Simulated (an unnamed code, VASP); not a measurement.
# Cross-check of SnCl2 between VASP and the unnamed code, part 2 of 2

Wanted: the spread between two codes on one cell, functional and k mesh. The cell is taken from a series of runs on this material, whose earlier steps may have relaxed, scaled, displaced or heated it; both programs get it as it stands.

VASP 6.6.1 and the unnamed code.

So far: Starting point; VASP: zone-centre phonons, LDA.

## Step 3: unnamed code: zone-centre phonons, LDA

Level of this step: the unnamed code beside VASP: Kohn-Sham DFT, plane waves, LDA (unnamed code).

The unnamed code runs on its default PAW (the set named soft_2) files.

The same cell, functional (in two slightly different forms) and mesh now go to the unnamed code, which takes its cutoff from its data sets.

input.yaml

```yaml
crystal:
  lattice:
    - [4.1358248817, 0.0, 0.0]
    - [-2.0679124409, 3.5817294132, 0.0]
    - [0.0, 0.0, 29.2]
  atoms:
    - { symbol: Sn, position: [0.0, 0.0, 0.3424657534] }
    - { symbol: Cl, position: [0.3333333333, 0.6666666667, 0.3934246581] }
    - { symbol: Cl, position: [0.6666666667, 0.3333333333, 0.2915068488] }
  periodic: [true, true, false]
kpoints:
  mp_grid: { grid: [9, 9, 1] }
hamiltonian:
  xc: lda
scf:
  occupations: { method: fixed }
output:
  eigenvalues: true
phonons:
  method: dfpt
  qmesh: [3, 3, 1]
  temperatures: { t_max: 1000, t_step: 50 }
  qpath:
    path:
      - [0.0, 0.0, 0.0]
      - [0.5, 0.0, 0.0]
      - [0.33333333, 0.33333333, 0.0]
      - [0.0, 0.0, 0.0]
    npoints: 10
  isolated: true
  non_analytic_term:
    high_frequency_dielectric_tensor: [[1.7995, 0.0, 0.0], [0.0, 1.7995, 0.0], [0.0, 0.0, 1.1424]]
    born_effective_charges:
      - { species: Sn, tensor: [[4.2069, 0.0, 0.0], [0.0, 4.2069, 0.0], [0.0, 0.0, 0.485]] }
      - { species: Cl, tensor: [[-2.1035, 0.0, 0.0], [0.0, -2.1035, 0.0], [0.0, 0.0, -0.2425]] }
      - { species: Cl, tensor: [[-2.1035, 0.0, 0.0], [0.0, -2.1035, 0.0], [0.0, 0.0, -0.2425]] }
    source: "zone-centre run at this cell"
```

Run with:

```
$ dft run input.yaml --threads 8 --pin off --max-ram 14336MiB --backend cpu --events-out ev --progress --plain --runs-dir out
```

Numbers of over 12 decimals in the logs are rounded to 6 here.

The log of the run:

```text
Warning: phonons: the dynamical matrix that this run interpolates holds no multipole term above the dipole-dipole one, and a site of this crystal is no centre of inversion, so its interpolated transverse optical and acoustic branches and sound speeds can stay off near Gamma, and the density of states and the thermodynamics with them. What a run solves at a wave vector of phonons.qpoints, Gamma apart, where the deck admits one, is free of this, and under fd what a larger phonons.supercell samples
Warning: crystal.symmetry: narrowed to the stabiliser of the run's FFT grids — unitary ops 12 → 6. A phonons.method: dfpt run fills in the rows of the dynamical matrix that it does not solve by its symmetry operations, which is exact only for operations that map its FFT grids onto themselves: filled in by any other, the frequencies could depend on the order in which like atoms are typed, or, by more than the grids' own error, on where the crystal sits among the grids' points. Excluded: 6 operations. The run can therefore solve more perturbations, solve them on more k-points, or both, and cost more. [rest of the remark cut]
Engine: dft, x86_64-unknown-linux-gnu
Pseudopotentials: kind: paw
Pseudopotential: Sn, paw, valence charge 14, recommended cutoff 420 eV (normal), Sn.paw
Pseudopotential: Cl, paw, valence charge 7, recommended cutoff 420 eV (normal), Cl.paw
Functional definition: SPW92
  exchange = slater_x
  correlation = pw_c
Crystal: 3 atoms, lattice volume = 432.551 Å³
Basis set: ecut = 420 eV, 8305 PW (Γ), exchange–correlation on 60×60×400 points (8 copies of the dense FFT grid, shifted against one another)
Bands: 18, of which v1, the nominal top of the filled ones, is band 14 counted from 1 (13 counted from 0)
Symmetry: 12 space group operations
k-points: 12 of 81 (irreducible under 6 space group operations, time reversal used)
Non-local potential: Sn, projectors of the file, l = 0: 2, l = 1: 2, l = 2: 2, l = 3: 2
Non-local potential: Cl, projectors of the file, l = 0: 2, l = 1: 2, l = 2: 2
PAW form: soft (Blöchl's): semilocal exchange-correlation on the pseudo side does not see the compensation charge
PAW frozen core: Sn, regenerated for the run's functional, and the local potential with it (the file was generated under x = pbe(κ = 0.804, μ = 0.219515), c = pbe(β = 0.066725))
PAW frozen core: Cl, regenerated for the run's functional, and the local potential with it (the file was generated under x = pbe(κ = 0.804, μ = 0.219515), c = pbe(β = 0.066725))
PAW one-centre angular grid: Sn, 590 points (default); XC on 64 Gauss nodes
PAW one-centre angular grid: Cl, 110 points (default); XC on 64 Gauss nodes
Initial density: superposition of atomic densities (neutral atoms: chi_scale 0, normalization atom), corrected by the library's trained network
Initial wavefunctions: pseudopotential atomic-orbital guess
Functional: x = slater, c = lda
SCF iter   1: F=—  HF=-7970.286213 eV  |F-HF|=—  |Δ(HF+E_count)|=         —  Δρ=2.82e-3  dr2=4.49e-2  ethr=1.77e-3  ⟨swp⟩=6.2  Hψ=1224  notcnv=0  defer=19
preconditioner: auto → none  [insulator: Δε(μ)=2.010 eV  Ē_g=10.172 eV  n_scr=16 (ndim 8)  ℏωp=7.6 eV  f_vac=0.779  ε∞_Penn≈1.6]
SCF iter   2: F=—  HF=-7970.273543 eV  |F-HF|=—  |Δ(HF+E_count)|=   1.27e-2  Δρ=1.41e-3  dr2=8.79e-3  ethr=1.60e-4  ⟨swp⟩=3.7  Hψ=498  notcnv=0  defer=23
SCF iter   3: F=—  HF=-7970.271104 eV  |F-HF|=—  |Δ(HF+E_count)|=   2.44e-3  Δρ=5.90e-4  dr2=1.02e-3  ethr=3.14e-5  ⟨swp⟩=3.8  Hψ=465  notcnv=0  defer=23
SCF iter   4: F=—  HF=-7970.270913 eV  |F-HF|=—  |Δ(HF+E_count)|=   1.91e-4  Δρ=1.78e-4  dr2=1.06e-4  ethr=3.63e-6  ⟨swp⟩=2.8  Hψ=408  notcnv=0  defer=23
SCF iter   5: F=—  HF=-7970.270905 eV  |F-HF|=—  |Δ(HF+E_count)|=   8.08e-6  Δρ=4.54e-5  dr2=4.05e-6  ethr=3.78e-7  ⟨swp⟩=2.9  Hψ=406  notcnv=0  defer=23
SCF iter   6: F=—  HF=-7970.270916 eV  |F-HF|=—  |Δ(HF+E_count)|=   1.04e-5  Δρ=7.63e-6  dr2=1.94e-7  ethr=1.45e-8  ⟨swp⟩=2.2  Hψ=428  notcnv=0  defer=23
SCF iter   7: F=—  HF=-7970.270892 eV  |F-HF|=—  |Δ(HF+E_count)|=   2.36e-5  Δρ=1.65e-6  dr2=9.67e-9  ethr=6.91e-10  ⟨swp⟩=2.9  Hψ=497  notcnv=0  defer=20
SCF iter   8: F=—  HF=-7970.270892 eV  |F-HF|=—  |Δ(HF+E_count)|=   1.70e-8  Δρ=4.68e-7  dr2=7.93e-10  ethr=3.45e-11  ⟨swp⟩=2.6  Hψ=457  notcnv=0  defer=19
SCF iter   9: F=-7970.270892 eV  HF=-7970.270892 eV  |F-HF|=2.46e-11  |Δ(HF+E_count)|=   1.25e-9  Δρ=4.61e-8  dr2=8.13e-12  ethr=1.00e-12  ⟨swp⟩=21.4  Hψ=2454  notcnv=0
SCF 1 converged in 9 iterations: F = -7970.270892 eV  dr2 = 8.13e-12
  greatest PAW one-centre occupation: 0.994 electrons in one spin orbital (limit 2), on the Sn atom at site 0 (counted from 0), in its partial waves of l = 2
NSCF: frozen V_eff on 12 k-points
NSCF: frozen V_eff on 25 k-points
DFPT response loops at q = (0, 0, 0) (fractional): preconditioner auto → none (the input reference at scf.mixing.eps_inf says where Resta's filter doesn't serve); β = 0.50; Broyden in place of MSR1
NSCF: frozen V_eff on 90 k-points
DFPT response loops at q = (0, 0.333333, 0) (fractional): mixed as the last ones told, above
NSCF: frozen V_eff on 90 k-points
DFPT response loops at q = (0.333333, 0.333333, 0) (fractional): mixed as the last ones told, above
SCF converged after 9 iterations
Free energy (F): -7970.270892 eV
Harris-Foulkes:  -7970.270892 eV  (|F-HF|=2.46e-11)
Internal energy: -7970.270892 eV  (E = F + TS)
E sigma→0 (E₀):  -7970.270892 eV
Fermi energy:    -6.711076 eV
--- Per-component energies (eV) ---
  E_band       = -490.688781
  E_kinetic    = 506.871537
  E_local      = -30042.790389  (includes V_loc(G=0)·N_el)
  E_nonlocal   = 31.634683
  E_hartree    = 14848.153520
  E_xc         = -591.186856
  E_vxc        = -341.329123  (∫ρ·V_xc dr)
  E_paw        = -5239.112821  (= ΣΔE_a)
  E_vpaw       = -341.382469  (= ΣTr[D̂ρ^β])
  E_aug_tail   = 0.000201  (compensation charges beyond the density's cutoff)
  E_ewald      = 12515.353352
  E_core_change = 0.805882  (= ΣΔE_core)
  E_smearing   = -0.000000  (= −TS)
  E_closure    = -0.000000  (closes the sum)
  Σ components = -7970.270892   (vs F -7970.270892, Δ=0.00e0)
--- Band table (eV; the first three rows and the last of 12) ---
  k-point 0: bands = [... 10 lower, -8.9254, -8.9254, -8.7814, -7.5433, -4.6120, -2.7187, -2.7187, -0.5107]
  k-point 1: bands = [... 10 lower, -9.0545, -8.8418, -8.7682, -7.3000, -4.2793, -2.9040, -2.5935, -0.2998]
  k-point 2: bands = [... 10 lower, -9.3357, -8.8097, -8.7584, -7.0273, -3.7965, -2.8148, -2.3136, -0.0204]
  k-point 11: bands = [... 10 lower, -10.0588, -8.8324, -8.8324, -6.7111, -2.3762, -2.3762, -2.0061, 0.9957]
--- Phonons (Γ-DFPT): 6 representative perturbations + reference (Σ response iterations 28) ---
  ASR residual: 1.514e-4 → 0.000e0 eV/Å²; symmetrization residual: 2.827e-5 eV/Å²
  The last average, over the group as it would stand without the narrowing to the FFT grids, took up to 1.084e-5 eV/Å² of the zone centre's force constants
  ASR residual per site (eV/Å²): 6.53e-5 1.51e-4 1.40e-4
  Γ frequencies (cm⁻¹): 0.00 0.00 0.00 70.86 70.86 152.99 152.99 176.92 211.89
--- Phonons (arbitrary-q DFPT): 3 irreducible q on the 3×3×1 mesh ---
  q = [0.0000, 0.0000, 0.0000] (star 1, of the zone-centre solve; hermiticity 7.72e-6, symmetrization 7.39e-11, taken by the last average 1.48e-6): -0.00 0.00 0.00 70.86 70.86 152.99 152.99 176.92 211.89
  q = [0.0000, 0.3333, 0.0000] (star 6, 9 solved perturbations on 45 of 81 k-point pairs; hermiticity 4.08e-6, symmetrization 1.17e-9, taken by the last average 1.30e-6): -37.25 32.68 47.48 67.30 80.04 143.00 164.80 177.81 203.33
  q = [0.3333, 0.3333, 0.0000] (star 2, 6 solved perturbations in 192 linear systems a pass and spin channel, the states on 45 of 81 k-point pairs; hermiticity 6.07e-6, symmetrization 1.81e-6, taken by the last average 1.94e-6): -74.30 58.85 72.27 72.27 108.55 108.55 163.29 163.29 189.24
  sum rule: each row above includes the acoustic sum rule's correction from the zone centre's row sums; it moved no ω² by more than (1.08 cm⁻¹)²
  mesh force constants: q→R imaginary residual 1.66e-16; ASR residual 1.514e-4 → 0.000e0 eV/Å²; symmetrization residual 3.553e-15 eV/Å²
  interpolated dispersion: 31 rows × 9 modes
  density of states and harmonic sums: on the 18×18×1 q-mesh, interpolated from the force constants of a 3×3×1 supercell (with the dipole–dipole term of supplied tensors)
  largest difference from the sums on the solved wave vectors: F 1.25e-1 eV, S 1.63e-4 and C_V 3.69e-5 eV/K
  zero-point energy: 0.058295 eV/cell   skipped modes (ω ≤ 0): 31, of them read as no rigid motion or as one in doubt: 28 (7.840e-1 modes/cell left out, lowest -85.65 cm⁻¹)   left out of the sums: 8.81e-2 of the cell's modes: C_V's classical limit lies that fraction below 3 k_B per atom; for a crystal, a wire or a layer, F and S can be off by more, and a phonons.interpolated_qmesh denser along its periods is the remedy for the sampling
```

Elapsed: 52 s, on 8 threads of Intel Xeon 6975P-C (Granite Rapids), shared host; peak memory 1.7 GiB.

## Step 4: Comparison

Known differences besides the potentials themselves: fixed occupations in the unnamed code, narrow Gaussian smearing in VASP; the unnamed code cuts the interaction across the vacuum, VASP repeats the sheet with a dipole correction (LDIPOL); VASP's run holds the zone centre alone; the cutoff is 420 eV in the unnamed code and 500 eV in VASP; VASP's log shows a relativistic correction to its local exchange, the unnamed code's none. Total energies have different zeros and are not compared.

Both answers:

```csv
quantity,unnamed code,VASP,difference
frequency 1 of the sorted lists (cm⁻¹),0.0,-105.3,+105.3
```

That frequency is where the two lists differ most. Here are all the zone-centre modes by rising frequency (cm⁻¹; imaginary ones negative). Three are rigid translations and should lie at zero:

| program | modes |
| --- | --- |
| unnamed code | 0.0, 0.0, 0.0, 70.9, 70.9, 153.0, 153.0, 176.9, 211.9 |
| VASP | -105.3, -0.6, -0.6, 74.1, 74.1, 154.4, 154.4, 178.0, 266.5 |

Not compared: the zone-centre modes one by one (VASP has an acoustic mode far from zero). Where the cell holds vacuum, a pressure given here is an average over it and none of the material.

## Step 5: What came out

* difference in frequency 1 of the sorted lists (zone-centre phonons, LDA): 105 cm⁻¹

What this shows: The difference in frequency 1 of the sorted lists is 105 cm⁻¹ (zone-centre phonons, LDA). What causes the difference of the zone-centre phonons, LDA pair stays open here. How closely two codes agree says nothing of how well the functional describes the real material.

## Correction: the dipole correction in a response run

The run discussed here is from an earlier part, so its input isn't shown above.

The input of VASP's phonon run of SnCl2 at LDA combines linear response (IBRION = 8) with the dipole correction (LDIPOL). VASP doesn't warn of that, but in this version the combination can spoil the modes that move atoms along the normal. The modes show it: a free slab can be moved in any direction at no cost, so three of them must be zero, yet only two lie within 10 cm⁻¹ of zero.

The rerun leaves the dipole correction out. Changes to INCAR:

```diff
-LDIPOL = .TRUE.
-IDIPOL = 3
-DIPOL = 0.5 0.5 0.342
-LVHAR = .TRUE.
-KPAR = 2
+KPAR = 4
```

KPAR shares the k points among the ranks. Before and after:

| run | LDIPOL |
| --- | --- |
| first run | on |
| rerun | off |
| finite displacements | on |

The modes in cm⁻¹, with imaginary ones negative and each column sorted, so that a row need not be the same vibration throughout:

| no. | first run | rerun | finite displacements | unnamed code, unchanged |
| --- | --- | --- | --- | --- |
| 1 | -105.3 | -0.6 | -0.7 | 0.0 |
| 2 | -0.6 | -0.6 | -0.7 | 0.0 |
| 3 | -0.6 | -0.4 | -0.3 | 0.0 |
| 4 | 74.1 | 74.1 | 74.1 | 70.9 |
| 5 | 74.1 | 74.1 | 74.1 | 70.9 |
| 6 | 154.4 | 154.4 | 154.5 | 153.0 |
| 7 | 154.4 | 154.4 | 154.5 | 153.0 |
| 8 | 178.0 | 177.5 | 177.4 | 176.9 |
| 9 | 266.5 | 211.2 | 212.7 | 211.9 |

Finite displacements (IBRION = 6) are an independent check, and do work with the dipole correction. Row by row, the rerun and that check differ by at most 1.6 cm⁻¹. Differences are taken before rounding. The first run was on 2 MPI ranks of Intel Xeon 6975P-C (Granite Rapids), shared host. The new runs used another build of VASP 6.6.1, on 4 MPI ranks of AMD EPYC (Zen 3) in a virtual machine, shared host.

Row by row, the first run and the rerun differ most at no. 1 (-105.3 against -0.6 cm⁻¹) and no. 9 (266.5 against 211.2 cm⁻¹). Row by row, the rerun and the unnamed code differ by at most 3.3 cm⁻¹. These values supersede the first ones. Other numbers and conclusions above still rest on the first settings, and may be off too.

[Lines on the potential files, build, host, timing and source positions are cut from VASP's logs without a mark.]

[Logs are printed without paths, hosts, clocks, repeated set-up lines and the standing remarks that a program may print on its own settings, such as how far it seeks lower states.]

[Hosts, paths, dates, database ids (printed as entryN), source tags and the programs' standing remarks are cut or masked in the printed files.]

[VASP runs that did not converge can be left out without a line of their own.]
